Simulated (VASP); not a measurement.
# How U changes Yb

Wanted: how far the results for Yb hang on the Hubbard correction. The start is a cell from a database of measured crystal structures.

Calculated with VASP 6.6.1; PBE, spin-polarised from a ferromagnetic start; plane waves and PAW (Yb), in the first sound run; inputs show where later runs differ.

## (1) Set-up

Symmetry: Fm-3m, No. 225, cubic system. The conventional cell has a = 5.486 Å, b = 5.486 Å, c = 5.486 Å, α = 90.00°, β = 90.00°, γ = 90.00°. Nearest to Yb lie 12 Yb at 3.88 Å.

Structure file:

```xyz
2
Lattice="0.0000 5.4862 5.4862 2.7431 0.0000 2.7431 2.7431 2.7431 0.0000" Properties=species:S:1:pos:R:3 pbc="T T T"
Yb    0.0000    0.0000    0.0000
Yb    0.0000    2.7431    2.7431
```

## (2) Series over U, start order fm, U 0

U penalises partly filled orbitals; repeating the run over U shows how far moments and gap depend on it.

Input file INCAR:

```
SYSTEM = Yb
PREC = Accurate
ENCUT = 420
EDIFF = 1E-06
NELM = 150
ISMEAR = 0
SIGMA = 0.05
LREAL = .FALSE.
ALGO = Normal
GGA = PE
NBANDS = 35
ISPIN = 2
MAGMOM = 1 1
LASPH = .TRUE.
LMAXMIX = 6
AMIX = 0.2
BMIX = 1E-04
AMIX_MAG = 0.8
BMIX_MAG = 1E-04
LORBIT = 11
LWAVE = .FALSE.
LCHARG = .FALSE.
NEDOS = 1200
```

Input file POSCAR:

```
Yb
1.0
    0.0000000000      5.4862000000      5.4862000000
    2.7431000000      0.0000000000      2.7431000000
    2.7431000000      2.7431000000      0.0000000000
Yb
2
Direct
    0.0000000000      0.0000000000      0.0000000000
    0.5000000000      0.0000000000      0.0000000000
```

Input file KPOINTS:

```
Automatic mesh
0
Gamma
5 5 5
0 0 0
```

PAW data sets: Yb (PBE family, release 64).

Run with:

```console
$ mpirun -np 1 vasp_std
```

The program printed:

```text
[banner, memory and clock lines left out]
running    1 mpi-ranks, on    1 nodes
 distrk:  each k-point on    1 cores,    1 groups
 distr:  one band on    1 cores,    1 groups

 POSCAR found type information on POSCAR Yb
 POSCAR found :  1 types and       2 ions
 LDA part: xc-table for (Slater+PW92), standard interpolation
 POSCAR, INCAR and KPOINTS ok, starting setup
 FFT: planning ... GRIDC
 FFT: planning ... GRID_SOFT
 FFT: planning ... GRID
 WAVECAR not read
 entering main loop
       N       E                     dE             d eps       ncg     rms          rms(c)
DAV:   1     0.313439781512E+03    0.31344E+03   -0.13844E+04  3863   0.745E+03
DAV:   2     0.564845618702E+02   -0.25696E+03   -0.23893E+03  3512   0.744E+02
DAV:   3     0.399533381949E+01   -0.52489E+02   -0.51212E+02  3732   0.168E+02
DAV:   4    -0.526869828974E+01   -0.92640E+01   -0.91369E+01  5058   0.620E+01
DAV:   5    -0.713699017293E+01   -0.18683E+01   -0.18595E+01  5152   0.297E+01    0.211E+01
DAV:   6    -0.709262904609E+01    0.44361E-01   -0.47083E+00  4320   0.470E+01    0.257E+01
DAV:   7    -0.699877728819E+01    0.93852E-01   -0.76516E-01  5248   0.137E+01    0.190E+01
DAV:   8    -0.848881581785E+01   -0.14900E+01   -0.16429E+00  3789   0.307E+01    0.459E+01
DAV:   9    -0.124380240669E+02   -0.39492E+01   -0.17833E+00  4296   0.318E+01    0.789E+01
DAV:  10    -0.122391043831E+02    0.19892E+00   -0.20443E-01  4928   0.557E+00    0.795E+01
DAV:  11    -0.758043418216E+01    0.46587E+01   -0.28604E+00  3432   0.556E+01    0.366E+01
DAV:  12    -0.579385253666E+01    0.17866E+01   -0.55597E+00  3832   0.731E+01    0.183E+01
DAV:  13    -0.648868764651E+01   -0.69484E+00   -0.88960E-01  4704   0.160E+01    0.243E+01
DAV:  14    -0.684593819885E+01   -0.35725E+00   -0.18432E-01  4504   0.111E+01    0.205E+01
DAV:  15    -0.694352923274E+01   -0.97591E-01   -0.18724E-01  4456   0.126E+01    0.147E+01
DAV:  16    -0.684036902964E+01    0.10316E+00   -0.61265E-02  4880   0.402E+00    0.127E+01
DAV:  17    -0.679956494529E+01    0.40804E-01   -0.82374E-03  5152   0.105E+00    0.129E+01
DAV:  18    -0.680037401626E+01   -0.80907E-03   -0.71406E-04  4592   0.158E-01    0.129E+01
DAV:  19    -0.683699552945E+01   -0.36622E-01   -0.21376E-03  3936   0.158E+00    0.133E+01
DAV:  20    -0.681436848650E+01    0.22627E-01   -0.35570E-04  4192   0.445E-01    0.134E+01
DAV:  21    -0.662286111006E+01    0.19151E+00   -0.93101E-03  4220   0.319E+00    0.150E+01
DAV:  22    -0.623281356373E+01    0.39005E+00   -0.32836E-02  4450   0.496E+00    0.176E+01
DAV:  23    -0.634215913845E+01   -0.10935E+00   -0.20803E-02  4174   0.436E+00    0.158E+01
DAV:  24    -0.645384037907E+01   -0.11168E+00   -0.61943E-03  4469   0.175E+00    0.146E+01
DAV:  25    -0.669435244682E+01   -0.24051E+00   -0.17743E-02  4232   0.366E+00    0.125E+01
DAV:  26    -0.664128545806E+01    0.53067E-01   -0.26009E-03  4451   0.133E+00    0.131E+01
DAV:  27    -0.663611263027E+01    0.51728E-02   -0.20654E-03  3967   0.132E+00    0.135E+01
DAV:  28    -0.698153272807E+01   -0.34542E+00   -0.21669E-01  4208   0.135E+01    0.606E+00
DAV:  29    -0.695935008320E+01    0.22183E-01   -0.29317E-02  4498   0.298E+00    0.559E+00
DAV:  30    -0.695740908411E+01    0.19410E-02   -0.29682E-03  4642   0.958E-01    0.560E+00
[...]
DAV:  69    -0.702344109509E+01    0.54775E-04   -0.73673E-05  4799   0.248E-01    0.106E+00
DAV:  70    -0.702344860938E+01   -0.75143E-05   -0.42335E-05  4093   0.172E-01    0.114E+00
DAV:  71    -0.702345896516E+01   -0.10356E-04   -0.21555E-05  3968   0.637E-02    0.118E+00
DAV:  72    -0.702347067969E+01   -0.11715E-04   -0.72353E-06  2710   0.760E-02    0.114E+00
DAV:  73    -0.702349086137E+01   -0.20182E-04   -0.15634E-05  3166   0.110E-01    0.103E+00
DAV:  74    -0.702349275762E+01   -0.18962E-05   -0.21839E-06  2881   0.320E-02    0.101E+00
DAV:  75    -0.702348610236E+01    0.66553E-05   -0.55674E-06  3092   0.387E-02    0.966E-01
DAV:  76    -0.702349797876E+01   -0.11876E-04   -0.49276E-05  4594   0.241E-01    0.871E-01
DAV:  77    -0.702348759624E+01    0.10383E-04   -0.15825E-05  3943   0.117E-01    0.837E-01
DAV:  78    -0.702346061105E+01    0.26985E-04   -0.21746E-05  3587   0.137E-01    0.840E-01
DAV:  79    -0.702345682432E+01    0.37867E-05   -0.71217E-06  3782   0.905E-02    0.862E-01
DAV:  80    -0.702345651652E+01    0.30780E-06   -0.12646E-06  2260   0.310E-02
   1 F= -.70234565E+01 E0= -.70220810E+01  d E =-.275113E-02  mag=     0.0012
```

Elapsed: 14 min, on 1 MPI rank of AMD EPYC 7R43, shared host; peak memory 0.28 GiB.

The logs omit lines about the potential files and the build; timing stands in the text.

From OUTCAR (step 2):

```text
ion  position               nearest neighbor table
   1  0.000  0.000  0.000-
   2  0.500  0.000  0.000-

  LATTYP: Found a trigonal (rhomboedric) cell.
 ALAT       =     6.7191953134
 COS(alpha) =     0.8333333333

 Subroutine GETGRP returns: Found 12 space group operations
 (whereof 12 operations were pure point group operations)

The static configuration has the point symmetry D_3d.

 Found     19 irreducible k-points:

   k-points           NKPTS =     19   k-points in BZ     NKDIM =     19   number of bands    NBANDS=     35

   dimension x,y,z NGX =    54 NGY =   28 NGZ =   28
   dimension x,y,z NGXF=   108 NGYF=   56 NGZF=   56

   ENCUT  =  420.0 eV  30.87 Ry    5.56 a.u.  12.96  6.48  6.48*2*pi/ulx,y,z

   NELECT =      48.0000    total number of electrons

 k-points in reciprocal lattice and weights: Automatic mesh
   0.00000000  0.00000000  0.00000000       0.008
   0.20000000  0.00000000  0.00000000       0.016
   0.40000000  0.00000000  0.00000000       0.016
   0.00000000  0.20000000  0.00000000       0.048
   0.20000000  0.20000000  0.00000000       0.048
   0.40000000  0.20000000  0.00000000       0.048
  -0.40000000  0.20000000  0.00000000       0.048
  -0.20000000  0.20000000  0.00000000       0.048
   0.00000000  0.40000000  0.00000000       0.048
[...]
0.20000000 -0.40000000  0.20000000       0.048
  -0.40000000 -0.40000000  0.20000000       0.096

 average (electrostatic) potential at core
       1 -36.0249       2 -36.0249

 E-fermi :   1.1824

 spin component 1
 k-point     1 :       0.0000    0.0000    0.0000
  band No.  band energies     occupation
    ...
     20       0.9110      1.00000
     21       0.9191      1.00000
     22       0.9191      1.00000
     23       0.9244      1.00000
     24       0.9276      1.00000
     25       1.3043      0.00028
     26       3.7077      0.00000
     27       3.7077      0.00000
     28       3.8964      0.00000
     29       3.8964      0.00000
    ...

 k-point     2 :       0.2000    0.0000    0.0000
  band No.  band energies     occupation
    ...
     20       0.9042      1.00000
     21       0.9097      1.00000
     22       0.9097      1.00000
     23       0.9249      1.00000
     24       0.9272      1.00000
     25       1.6522      0.00000
     26       3.6199      0.00000
     27       3.7966      0.00000
     28       3.7966      0.00000
     29       3.9942      0.00000
    ...

 k-point     3 :       0.4000    0.0000    0.0000
  band No.  band energies     occupation
    ...
     20       0.8887      1.00000
     21       0.8889      1.00000
     22       0.8889      1.00000
     23       0.9257      1.00000
     24       0.9265      1.00000
     25       2.2994      0.00000
     26       2.9962      0.00000
     27       4.0089      0.00000
     28       4.0089      0.00000
     29       4.1299      0.00000
    ...

 k-point     4 :       0.0000    0.2000    0.0000
  band No.  band energies     occupation
    ...
     20       0.8932      1.00000
     21       0.8936      1.00000
     22       0.9063      1.00000
     23       0.9185      1.00000
     24       0.9211      1.00000
     25       1.4029      0.00000
     26       2.8925      0.00000
     27       2.9960      0.00000
     28       4.1294      0.00000
     29       4.1300      0.00000
    ...

 k-point     5 :       0.2000    0.2000    0.0000
  band No.  band energies     occupation
    ...
     20       0.8945      1.00000
     21       0.8958      1.00000
     22       0.9121      1.00000
     23       0.9125      1.00000
     24       0.9157      1.00000
     25       1.3181      0.00006
     26       2.7988      0.00000
     27       3.0851      0.00000
     28       4.1512      0.00000
     29       4.1983      0.00000
    ...

 k-point     6 :       0.4000    0.2000    0.0000
  band No.  band energies     occupation
    ...
     20       0.8898      1.00000
     21       0.8914      1.00000
     22       0.8959      1.00000
     23       0.8967      1.00000
     24       0.9141      1.00000
     25       1.9498      0.00000
     26       2.8176      0.00000
     27       2.8239      0.00000
     28       4.2410      0.00000
     29       4.3777      0.00000
    ...

  Total       -0.9737819     -0.9737819     -0.9737819      0.0473336     -0.0473336      0.0473336
  in kB      -18.8967612    -18.8967612    -18.8967612      0.9185340     -0.9185340      0.9185340
  external PRESSURE =     -18.8967612 kB  Pullay stress =       0.0000000 kB

  energy-cutoff  :      420.00
  volume of cell :       82.56
      direct lattice vectors                 reciprocal lattice vectors
     0.000000000  5.486200000  5.486200000    -0.091137764  0.091137764  0.091137764
     2.743100000  0.000000000  2.743100000     0.182275528 -0.182275528  0.182275528
     2.743100000  2.743100000  0.000000000     0.182275528  0.182275528 -0.182275528

 POSITION                                       TOTAL-FORCE (eV/Angst)
 -----------------------------------------------------------------------------------
      0.00000      0.00000      0.00000        -0.000000      0.000000      0.000000
      0.00000      2.74310      2.74310         0.000000     -0.000000     -0.000000
 -----------------------------------------------------------------------------------
    total drift:                                0.000000      0.000000      0.000000

  FREE ENERGIE OF THE ION-ELECTRON SYSTEM (eV)
  ---------------------------------------------------
  free  energy   TOTEN  =        -7.0234565165 eV

  energy  without entropy=       -7.0207053890  energy(sigma->0) =       -7.02208095

 total charge
# of ion       s       p       d       f       tot
--------------------------------------------------
    1        2.213   5.975   0.207  13.657  22.052
    2        2.213   5.975   0.207  13.657  22.052
--------------------------------------------------
tot          4.425  11.950   0.415  27.314  44.104

 magnetization (x)
# of ion       s       p       d       f       tot
--------------------------------------------------
    1        0.000  -0.000  -0.000   0.000   0.000
    2        0.000  -0.000  -0.000   0.000   0.000
--------------------------------------------------
tot          0.000  -0.000  -0.000   0.001   0.000

[... 6 further parts left out ...]
```

The k-mesh is coarse for a metal.

This step gave:

```yaml
electronic_cycles: 80
electrons: 48
free_energy_toten: -7.023 eV
energy_at_zero_smearing: -7.022 eV
fermi_energy: 1.182 eV
moment_of_the_cell_from_the_last_line_of_the_log: 0 μB
labelled_metallic_from_the_levels_on_this_mesh: yes
dos_at_the_fermi_level: 1.506 states/eV/cell
```

The spin moment in the PAW sphere vanishes on all atoms.

The density of states has structure finer than the step of the table below, so its rows give means over 1 eV, whole bins alone (the curve runs from -12.0 to 7.9 eV). Peaks (eV: height): total -0.3: 170; Yb f -0.3: 165.

Means over bins of 0.110 eV. The density of states by energy, zero at the Fermi level; means over each step; values in states/eV/cell:

```
energy (eV)   total     Yb f
         -6       0        0
         -5  0.0480        0
         -4   0.415        0
         -3   0.530   3.1e-4
         -2    1.12  0.00313
         -1    2.25    0.670
          0    29.3     26.8
          1    3.43    0.159
          2    2.22   0.0520
          3    3.79   0.0407
          4    1.97   0.0278
          5    3.99   0.0495
          6    3.39   0.0120
          7    1.36  0.00740
```

EDIFF was met while the residual of the charge density, rms(c), still stood at 0.09, so the density had not settled and the numbers of this run are doubtful.

The density of states holds every band computed, so its fall toward the upper end of the range is no gap.

Energy at zero smearing: -7.02208 eV.

## Going back: the electronic cycle stopped too early

The electronic cycle of the density-of-states run in step 2 ended like this:

```text
DAV:  78    -0.702346061105E+01    0.26985E-04   -0.21746E-05  3587   0.137E-01    0.840E-01
DAV:  79    -0.702345682432E+01    0.37867E-05   -0.71217E-06  3782   0.905E-02    0.862E-01
DAV:  80    -0.702345651652E+01    0.30780E-06   -0.12646E-06  2260   0.310E-02
```

It met EDIFF = 1e-06 eV while the density's residual, rms(c) in the last column, was still 0.086. EDIFF only tests the change in energy from one step to the next, and that can pause while the density is still moving.

The rerun has a tighter EDIFF. Changes to INCAR:

```diff
-EDIFF = 1E-06
+EDIFF = 1E-09
-NELM = 150
+NELM = 300
+KPAR = 4
```

KPAR shares the k points among the ranks. Started by `mpirun -np 4 vasp_std`, it ends with:

```text
DAV:  83    -0.702344583699E+01    0.81163E-08   -0.69109E-10  1744   0.157E-03    0.133E-03
DAV:  84    -0.702344582976E+01    0.72323E-08   -0.66314E-10  1537   0.122E-03    0.533E-04
DAV:  85    -0.702344583048E+01   -0.72578E-09   -0.80053E-10  1816   0.808E-04
   1 F= -.70234458E+01 E0= -.70220739E+01  d E =-.274387E-02  mag=    -0.0000
```

The runs side by side:

| run | EDIFF (eV) | last rms(c) | energy (eV) | pressure (GPa) | wall time |
| --- | --- | --- | --- | --- | --- |
| first run | 1e-06 | 8.6e-02 | -7.0221 | -1.89 | 14 min |
| the same again | 1e-06 | 1.7e-02 | -7.0221 | 1.14 | 2.5 min |
| test | 1e-08 | 5.1e-03 | -7.0221 | -2.83 | 2.9 min |
| rerun | 1e-09 | 5.3e-05 | -7.0221 | -3.02 | 3.4 min |

The last step of the series changes these results by at most 0.0001 eV and 0.19 GPa, which is about how well the rerun is converged in this setting. The first run was on 1 MPI rank of AMD EPYC 7R43 (Zen 3), shared host. The new runs used another build of VASP 6.6.1, on 4 MPI ranks of AMD EPYC (Zen 4) in a virtual machine, shared host.

The pressure goes from -1.89 to -3.02 GPa. These values supersede the first ones. Other numbers and conclusions above still rest on the first settings, and may be off too.

[end of part 1 of 3]

[Lines on the potential files, build, host, timing and source positions are cut from VASP's logs without a mark.]

[Logs are printed without paths, hosts, clocks, repeated set-up lines and the standing remarks that a program may print on its own settings, such as how far it seeks lower states.]

[Hosts, paths, dates, database ids (printed as entryN), source tags and the programs' standing remarks are cut or masked in the printed files.]

[In band tables of VASP the shares of atoms and orbitals are scaled to a sum of 1 inside the atoms' spheres.]

[Runs that stopped without an error message from VASP are left out.]
